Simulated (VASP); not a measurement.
# GaN (P6_3mc) in VASP: notebook

Aim: see how the results for GaN move with the level of theory and the settings. Levels: PBEsol, r2SCAN, LDA. Tasks: relaxation of cell and atoms.

Everything below comes from runs of VASP 6.6.1. Logs are shortened: lines on timing, memory, paths and dates and some standing lists are left out, and cuts for length are marked.

### 1 The crystal as given

The structure is hexagonal, space group P6_3mc (No. 186). The conventional cell has a = 3.205 Å, b = 3.205 Å, c = 5.140 Å, α = 90.00°, β = 90.00°, γ = 120.00°. Around Ga (site symmetry 3m) lie 4 N at 1.95 to 1.96 Å. N (site symmetry 3m) has 4 Ga at 1.95 to 1.96 Å as nearest neighbours.

The cell is a database's computed one.

### 2 Relaxation of cell and atoms, PBEsol

INCAR reads:

```
SYSTEM = GaN
ALGO = Normal
EDIFF = 1E-6
EDIFFG = -0.01
ENCUT = 600
GGA = PS
IBRION = 2
ISIF = 3
ISMEAR = 0
LASPH = .True.
LCHARG = .False.
LREAL = .False.
LWAVE = .False.
NELM = 60
NSW = 40
PREC = Accurate
SIGMA = 0.02
```

KPOINTS reads:

```
k-points
0
Gamma
  3 3 2
  0 0 0
```

POSCAR reads:

```
GaN
1.0
    3.2051936900      0.0000000000      0.0000000000
   -1.6025968500      2.7757791500      0.0000000000
    0.0000000000      0.0000000000      5.1397984600
Ga N
2 2
Direct
    0.6666666700      0.3333333300      0.4992870000
    0.3333333300      0.6666666700      0.9992870000
    0.6666666700      0.3333333300      0.8807130000
    0.3333333300      0.6666666700      0.3807130000
```

Potentials or basis: VASP PAW PBE potentials, release 64 (Ga_d, N).

Started as:

```sh
$ cat potpaw_PBE.64/Ga_d/POTCAR potpaw_PBE.64/N/POTCAR > POTCAR
$ mpirun -np 1 vasp_std > vasp.out
```

OUTCAR:

```text
SYSTEM = GaN
   EDIFF = 1E-6
   EDIFFG = -0.01
   ENCUT = 600
   GGA = PS
   IBRION = 2
   ISIF = 3
   ISMEAR = 0
   LASPH = .True.
   LREAL = .False.
   NELM = 60
   NSW = 40
   PREC = Accurate

 ion  position               nearest neighbor table
   1  0.667  0.333  0.499-   4 1.95   4 1.95   4 1.95   3 1.96
   2  0.333  0.667  0.999-   3 1.95   3 1.95   3 1.95   4 1.96
   3  0.667  0.333  0.881-   2 1.95   2 1.95   2 1.95   1 1.96
   4  0.333  0.667  0.381-   1 1.95   1 1.95   1 1.95   2 1.96

  LATTYP: Found a hexagonal cell.
 ALAT       =     3.2051936900
 C/A-ratio  =     1.6035843562

  Lattice vectors:

 A1 = (   3.2051936900,   0.0000000000,   0.0000000000)
 A2 = (  -1.6025968500,   2.7757791500,   0.0000000000)
 A3 = (   0.0000000000,   0.0000000000,   5.1397984600)

Analysis of symmetry for initial positions (statically):
=====================================================================
 Subroutine PRICEL returns:
 Original cell was already a primitive cell.

 Routine SETGRP: Setting up the symmetry group for a
 hexagonal supercell.

 Subroutine GETGRP returns: Found 12 space group operations
 (whereof  6 operations were pure point group operations)
 out of a pool of 24 trial point group operations.

The static configuration has the point symmetry C_3v.
 The point group associated with its full space group is C_6v.

Analysis of symmetry for dynamics (positions and initial velocities):
=====================================================================
 Subroutine PRICEL returns:
 Original cell was already a primitive cell.

 Routine SETGRP: Setting up the symmetry group for a
 hexagonal supercell.

 Subroutine GETGRP returns: Found 12 space group operations
 (whereof  6 operations were pure point group operations)
 out of a pool of 24 trial point group operations.

The dynamic configuration has the point symmetry C_3v.
 The point group associated with its full space group is C_6v.

 Subroutine INISYM returns: Found 12 space group operations
 (whereof  6 operations are pure point group operations),
 and found     1 'primitive' translations

----------------------------------------------------------------------------------------

                                     Primitive cell

  volume of cell :      45.7283

  direct lattice vectors                    reciprocal lattice vectors
     3.205193690  0.000000000  0.000000000     0.311993626  0.180129605  0.000000000
    -1.602596850  2.775779150  0.000000000     0.000000000  0.360259209  0.000000000
     0.000000000  0.000000000  5.139798460     0.000000000  0.000000000  0.194560158

  length of vectors
     3.205193690  3.205193684  5.139798460     0.360259208  0.360259209  0.194560158

  position of ions in fractional coordinates (direct lattice)
     0.666666670  0.333333330  0.499287000
     0.333333330  0.666666670  0.999287000
     0.666666670  0.333333330  0.880713000
     0.333333330  0.666666670  0.380713000

  ion indices of the primitive-cell ions
   primitive index   ion index
                 1           1
                 2           2
                 3           3
                 4           4

----------------------------------------------------------------------------------------

 KPOINTS: k-points

Automatic generation of k-mesh.
 Grid dimensions read from file:
 generate k-points for:    3    3    2

 Generating k-lattice:

  Cartesian coordinates                     Fractional coordinates (reciprocal lattice)
     0.103997875  0.060043202  0.000000000     0.333333333  0.000000000  0.000000000
     0.000000000  0.120086403  0.000000000     0.000000000  0.333333333  0.000000000
     0.000000000  0.000000000  0.097280079     0.000000000  0.000000000  0.500000000

  Length of vectors
     0.120086403  0.120086403  0.097280079

  Shift w.r.t. Gamma in fractional coordinates (k-lattice)
     0.000000000  0.000000000  0.000000000

 Subroutine IBZKPT returns following result:
 ===========================================

 Found      6 irreducible k-points:

 Following reciprocal coordinates:
            Coordinates               Weight
  0.000000  0.000000  0.000000      1.000000
  0.333333  0.000000  0.000000      6.000000
  0.333333  0.333333  0.000000      2.000000
  0.000000  0.000000  0.500000      1.000000
  0.333333  0.000000  0.500000      6.000000
  0.333333  0.333333  0.500000      2.000000
   k-points           NKPTS =      6   k-points in BZ     NKDIM =      6   number of bands    NBANDS=     22
   number of dos      NEDOS =    301   number of ions     NIONS =      4
   total plane-waves  NPLWV =  32928
   dimension x,y,z NGX =    28 NGY =   28 NGZ =   42
   dimension x,y,z NGXF=    56 NGYF=   56 NGZF=   84
   ions per type =               2   2
   NGX,Y,Z   is equivalent  to a cutoff of  14.52, 14.52, 13.58 a.u.
   NGXF,Y,Z  is equivalent  to a cutoff of  29.05, 29.05, 27.17 a.u.
 SYSTEM =  GaN
   PREC   = accura    normal or accurate (medium, high low for compatibility)
   ISTART =      0    job   : 0-new  1-cont  2-samecut
   ICHARG =      2    charge: 1-file 2-atom 10-const
   ISPIN  =      1    spin polarized calculation?
   LNONCOLLINEAR =      F non collinear calculations
   LSORBIT =      F    spin-orbit coupling
   LASPH  =      T    aspherical Exc in radial PAW
   ENCUT  =  600.0 eV  44.10 Ry    6.64 a.u.   6.40  6.40 10.27*2*pi/ulx,y,z
   NELM   =     60;   NELMIN=  2; NELMDL= -5     # of ELM steps
   EDIFF  = 0.1E-05   stopping-criterion for ELM
   LREAL  =      F    real-space projection
   EDIFFG = -.1E-01   stopping-criterion for IOM
   NSW    =     40    number of steps for IOM
   IBRION =      2    ionic relax: 0-MD 1-quasi-New 2-CG
   NFREE  =      1    steps in history (QN), initial steepest desc. (CG)
   ISIF   =      3    stress and relaxation
   ISYM   =      2    0-nonsym 1-usesym 2-fastsym
   POTIM  = 0.5000    time-step for ionic-motion
   TEBEG  =    0.0;   TEEND  =   0.0 temperature during run
   PSTRESS=    0.0 pullay stress
   NELECT =      36.0000    total number of electrons
   NUPDOWN=      -1.0000    fix difference up-down
   EMIN   =  10.00;   EMAX   =-10.00  energy-range for DOS
   EFERMI =   0.00;   METHOD = LEGACY
   ISMEAR =     0;   SIGMA  =   0.02  broadening in eV -4-tet -1-fermi 0-gaus
   EFERMI_NEDOS =   21; number of points for ismear=-14 and -15
   IALGO  =     38    algorithm
   IMIX   =      4    mixing-type and parameters
     AMIX     =   0.40;   BMIX     =  1.00
     AMIX_MAG =   1.60;   BMIX_MAG =  1.00
  volume/ion in A,a.u.               =      11.43        77.15
  Fermi-wavevector in a.u.,A,eV,Ry     =   1.511636  2.856578 31.089905  2.285044
  Thomas-Fermi vector in A             =   2.621667
   LORBIT       =      0    0 simple, 1 ext, 2 COOP (PROOUT), +10 PAW based schemes
   GGA     = PS    functional components
   LHFCALC =     F    Hartree Fock is set to
   AEXX    =    0.0000 exact exchange contribution
   IVDW    =     0    specifies the selected vdW correction
   LEPSILON=     F    determine dielectric tensor
   LRPA    =     F    only Hartree local field effects (RPA)
 conjugate gradient relaxation of ions
 non-spin polarized calculation
 Gauss-broadening in eV      SIGMA  =   0.02
  energy-cutoff  :      600.00
  volume of cell :       45.73
 maximum number of plane-waves:      1545
 NGX is ok and might be reduce to    28
   NGX = 13   NGY = 13   NGZ = 21

--------------------------------------- Ionic step        1  -------------------------------------------

 number of electron      35.9999999 magnetization

 Free energy of the ion-electron system (eV)
  ---------------------------------------------------
  ext. energy  EPLUGINS =         0.00000000
  ---------------------------------------------------
  free energy    TOTEN  =       -25.95815737 eV

  energy without entropy =      -25.95815737  energy(sigma->0) =      -25.95815737

------------------------ aborting loop because EDIFF is reached ----------------------------------------

  FORCE on cell =-STRESS in cart. coord.  units (eV):
  Direction    XX          YY          ZZ          XY          YZ          ZX
  --------------------------------------------------------------------------------------
  -------------------------------------------------------------------------------------
  Total       -0.4843862     -0.4843862     -0.1059844      0.0000000      0.0000000     -0.0000000
  in kB      -16.9713751    -16.9713750     -3.7133628      0.0000000      0.0000000     -0.0000000
  external PRESSURE =     -12.5520376 kB  Pullay stress =       0.0000000 kB

 VOLUME and BASIS-vectors are now :
 -----------------------------------------------------------------------------
  energy-cutoff  :      600.00
  volume of cell :       45.73
      direct lattice vectors                 reciprocal lattice vectors
     3.205193690  0.000000000  0.000000000     0.311993626  0.180129605  0.000000000
    -1.602596850  2.775779150  0.000000000     0.000000000  0.360259209  0.000000000
     0.000000000  0.000000000  5.139798460     0.000000000  0.000000000  0.194560158
[... 153 lines left out ...]
 POSITION                                       TOTAL-FORCE (eV/Angst)
 -----------------------------------------------------------------------------------
      1.59515      0.92096      2.56887        -0.000000      0.000000      0.054177
     -0.00000      1.84192      0.00159        -0.000000      0.000000      0.054177
      1.59515      0.92096      4.51684         0.000000     -0.000000     -0.054177
     -0.00000      1.84192      1.94955         0.000000      0.000000     -0.054177
 -----------------------------------------------------------------------------------
    total drift:                               -0.000010      0.000006      0.001118

  FREE ENERGIE OF THE ION-ELECTRON SYSTEM (eV)
  ---------------------------------------------------
  free  energy   TOTEN  =       -25.9618343314 eV

  energy  without entropy=      -25.9618343314  energy(sigma->0) =      -25.96183433

--------------------------------------- Ionic step        6  -------------------------------------------

 number of electron      35.9999997 magnetization

 Free energy of the ion-electron system (eV)
  ---------------------------------------------------
  ext. energy  EPLUGINS =         0.00000000
  ---------------------------------------------------
  free energy    TOTEN  =       -25.96322365 eV

  energy without entropy =      -25.96322365  energy(sigma->0) =      -25.96322365

 E-fermi :   5.4720     XC(G=0): -11.9214

 val. band max:        5.3341995111   @ k =   0.0000   0.0000   0.0000
 cond. band min:       7.2264190339   @ k =   0.0000   0.0000   0.0000
 fundamental gap:      1.8922195228
 Fermi energy:         5.4720143590

 k-point     1 :       0.0000    0.0000    0.0000
  band No.  band energies     occupation
      1     -10.7166      2.00000
      2      -9.7515      2.00000
      3      -8.1489      2.00000
      4      -8.1301      2.00000
      5      -8.1301      2.00000
      6      -8.0661      2.00000
[... 14 lines left out ...]
     21      14.5084      0.00000
     22      15.0290      0.00000
[... 145 lines left out ...]
 POSITION                                       TOTAL-FORCE (eV/Angst)
 -----------------------------------------------------------------------------------
      1.59420      0.92041      2.58412        -0.000000      0.000000      0.000044
     -0.00000      1.84082      0.00604         0.000000     -0.000000      0.000044
      1.59420      0.92041      4.53138        -0.000000      0.000000     -0.000044
     -0.00000      1.84082      1.95330         0.000000     -0.000000     -0.000044
 -----------------------------------------------------------------------------------
    total drift:                               -0.000010      0.000006      0.001305

  FREE ENERGIE OF THE ION-ELECTRON SYSTEM (eV)
  ---------------------------------------------------
  free  energy   TOTEN  =       -25.9632236523 eV

  energy  without entropy=      -25.9632236523  energy(sigma->0) =      -25.96322365

 reached required accuracy - stopping structural energy minimisation
```

Wall time 37 s (1 thread of AMD EPYC 7R13 (Zen 3), shared host); peak memory 0.15 GiB.

Results:

* Free energy: -25.9632 eV
* Relaxed volume: 11.35 Å³/atom
* Relaxed cell: a = 3.188 Å, b = 3.188 Å, c = 5.156 Å, α = 90.00°, β = 90.00°, γ = 120.00°
* Space group after relaxing (to 0.05 Å): P6_3mc (No. 186)
* Energy gained by relaxing: 1.3 meV/atom
* Ionic steps: 6
* Pressure after relaxing: 0.0 GPa
* Band gap on the k mesh: 1.89 eV, direct

The path:
```tsv
step	energy change (eV)	largest force (eV/Å)	pressure (GPa)	volume (Å³)
1	0.0000	0.1370	-1.26	45.73
2	-0.0034	0.0316	1.24	45.14
3	-0.0037	0.0564	0.48	45.27
4	-0.0037	0.0515	0.81	45.25
5	-0.0037	0.0542	0.69	45.26
6	-0.0051	0.0000	0.02	45.39
```

Final structure:
```yaml
crystal:
  lattice:
    - [3.18839, 0.00000, 0.00000]
    - [-1.59420, 2.76123, 0.00000]
    - [0.00000, 0.00000, 5.15616]
  atoms:
    - { symbol: Ga, position: [0.66667, 0.33333, 0.50117] }
    - { symbol: Ga, position: [0.33333, 0.66667, 0.00117] }
    - { symbol: N, position: [0.66667, 0.33333, 0.87883] }
    - { symbol: N, position: [0.33333, 0.66667, 0.37883] }
```

Caveat: the k mesh is coarse (spacing up to 0.75 Å⁻¹), so the values aren't converged; the PAW data sets were made with another functional, which shifts forces and pressure a little. As with any semilocal functional, this PBEsol gap is likely too small.

### 3 Relaxation of cell and atoms, PBEsol

INCAR reads:

```
ALGO = Fast
EDIFF = 1E-7
EDIFFG = -0.005
ENCUT = 600
GGA = PS
IBRION = 2
ISIF = 3
ISMEAR = 0
LASPH = True
LCHARG = False
LREAL = False
LWAVE = False
NELM = 60
NSW = 40
PREC = Accurate
SIGMA = 0.02
```

KPOINTS reads:

```
k-points
0
Gamma
  3 3 2
```

POSCAR is that of step 2.

Potentials or basis: VASP PAW PBE potentials, release 64 (Ga_d, N).

Started as:

```sh
$ cat potpaw_PBE.64/Ga_d/POTCAR potpaw_PBE.64/N/POTCAR > POTCAR
$ mpirun -np 1 vasp_std > vasp.out
```

OUTCAR:

```text
EDIFF = 1E-7
   EDIFFG = -0.005
   ENCUT = 600
   GGA = PS
   IBRION = 2
   ISIF = 3
   ISMEAR = 0
   LASPH = True
   LREAL = False
   NELM = 60
   NSW = 40
   PREC = Accurate

 ion  position               nearest neighbor table
   1  0.667  0.333  0.499-   4 1.95   4 1.95   4 1.95   3 1.96
   2  0.333  0.667  0.999-   3 1.95   3 1.95   3 1.95   4 1.96
   3  0.667  0.333  0.881-   2 1.95   2 1.95   2 1.95   1 1.96
   4  0.333  0.667  0.381-   1 1.95   1 1.95   1 1.95   2 1.96

  LATTYP: Found a hexagonal cell.
 ALAT       =     3.2051936900
 C/A-ratio  =     1.6035843562

  Lattice vectors:

 A1 = (   3.2051936900,   0.0000000000,   0.0000000000)
 A2 = (  -1.6025968500,   2.7757791500,   0.0000000000)
 A3 = (   0.0000000000,   0.0000000000,   5.1397984600)

[... 172 lines left out ...]
  -------------------------------------------------------------------------------------
  Total       -0.4788594     -0.4788594     -0.1010241      0.0000000      0.0000000      0.0000000
  in kB      -16.7777338    -16.7777337     -3.5395695      0.0000000      0.0000000      0.0000000
  external PRESSURE =     -12.3650123 kB  Pullay stress =       0.0000000 kB
[... 139 lines left out ...]
--------------------------------------- Ionic step        5  -------------------------------------------

 number of electron      35.9999997 magnetization

 Free energy of the ion-electron system (eV)
  ---------------------------------------------------
  ext. energy  EPLUGINS =         0.00000000
  ---------------------------------------------------
  free energy    TOTEN  =       -25.96324738 eV

  energy without entropy =      -25.96324738  energy(sigma->0) =      -25.96324738

 E-fermi :   5.4668     XC(G=0): -11.9177

 val. band max:        5.3273032592   @ k =   0.0000   0.0000   0.0000
 cond. band min:       7.2130132362   @ k =   0.0000   0.0000   0.0000
 fundamental gap:      1.8857099770
 Fermi energy:         5.4667953094

 k-point     1 :       0.0000    0.0000    0.0000
  band No.  band energies     occupation
      1     -10.7185      2.00000
      2      -9.7559      2.00000
      3      -8.1567      2.00000
      4      -8.1375      2.00000
      5      -8.1375      2.00000
      6      -8.0736      2.00000
[... 170 lines left out ...]
  FREE ENERGIE OF THE ION-ELECTRON SYSTEM (eV)
  ---------------------------------------------------
  free  energy   TOTEN  =       -25.9632473843 eV

  energy  without entropy=      -25.9632473843  energy(sigma->0) =      -25.96324738

 reached required accuracy - stopping structural energy minimisation
```

OSZICAR:

```text
N       E                     dE             d eps       ncg     rms          rms(c)
DAV:   1     0.290548045790E+03    0.29055E+03   -0.19585E+04   272   0.328E+03
DAV:   2     0.921687628581E+01   -0.28133E+03   -0.26756E+03   288   0.559E+02
DAV:   3    -0.284035764059E+02   -0.37620E+02   -0.37349E+02   312   0.163E+02
[... 55 lines left out ...]
RMM:   3    -0.259632450224E+02    0.28046E-04   -0.14408E-04   314   0.122E-01    0.758E-03
RMM:   4    -0.259632470732E+02   -0.20508E-05   -0.41168E-05   347   0.616E-02    0.449E-03
RMM:   5    -0.259632473490E+02   -0.27576E-06   -0.60619E-06   359   0.238E-02    0.167E-03
RMM:   6    -0.259632473660E+02   -0.17086E-07   -0.16052E-06   311   0.137E-02    0.909E-04
RMM:   7    -0.259632473843E+02   -0.18228E-07   -0.49078E-07   219   0.646E-03
   5 F= -.25963247E+02 E0= -.25963247E+02  d E =-.138434E-02
```

Run time: 27 s. Hardware: 1 thread of Intel Xeon 6975P-C (Granite Rapids), shared host; peak memory 0.18 GiB.

What came out:

* Free energy: -25.9632 eV
* Relaxed volume: 11.36 Å³/atom
* Relaxed cell: a = 3.189 Å, b = 3.189 Å, c = 5.159 Å, α = 90.00°, β = 90.00°, γ = 120.00°
* Space group after relaxing (to 0.05 Å): P6_3mc (No. 186)
* Energy gained by relaxing: 1.3 meV/atom
* Ionic steps: 5
* Pressure after relaxing: 0.0 GPa
* Largest force after relaxing: 0.004 eV/Å
* Band gap on the k mesh: 1.89 eV, direct

Forces on the atoms (eV/Å):
```
Ga   0.000  0.000 -0.004
Ga   0.000  0.000 -0.004
N    0.000  0.000  0.004
N    0.000  0.000  0.004
```

Step by step:
| step | energy change (eV) | largest force (eV/Å) | pressure (GPa) | volume (Å³) |
| --- | --- | --- | --- | --- |
| 1 | 0.0000 | 0.1369 | -1.24 | 45.73 |
| 2 | -0.0034 | 0.0312 | 1.19 | 45.15 |
| 3 | -0.0037 | 0.0551 | 0.65 | 45.27 |
| 4 | -0.0051 | 0.0028 | 0.08 | 45.41 |
| 5 | -0.0051 | 0.0045 | 0.00 | 45.43 |

Final structure:
```xyz
4
Lattice="3.1886 0.0000 0.0000 -1.5943 2.7614 0.0000 0.0000 0.0000 5.1591" Properties=species:S:1:pos:R:3 pbc="T T T"
Ga    1.5943    0.9205    2.5860
Ga    0.0000    1.8409    0.0065
N     1.5943    0.9205    4.5335
N     0.0000    1.8409    1.9540
```

Caveat: the k mesh is coarse (spacing up to 0.75 Å⁻¹), so the values aren't converged; the PAW data sets were made with another functional, which shifts forces and pressure a little. PBEsol gaps usually lie below the measured ones, often by a third to a half.

(Part 1 of 2 ends here.)
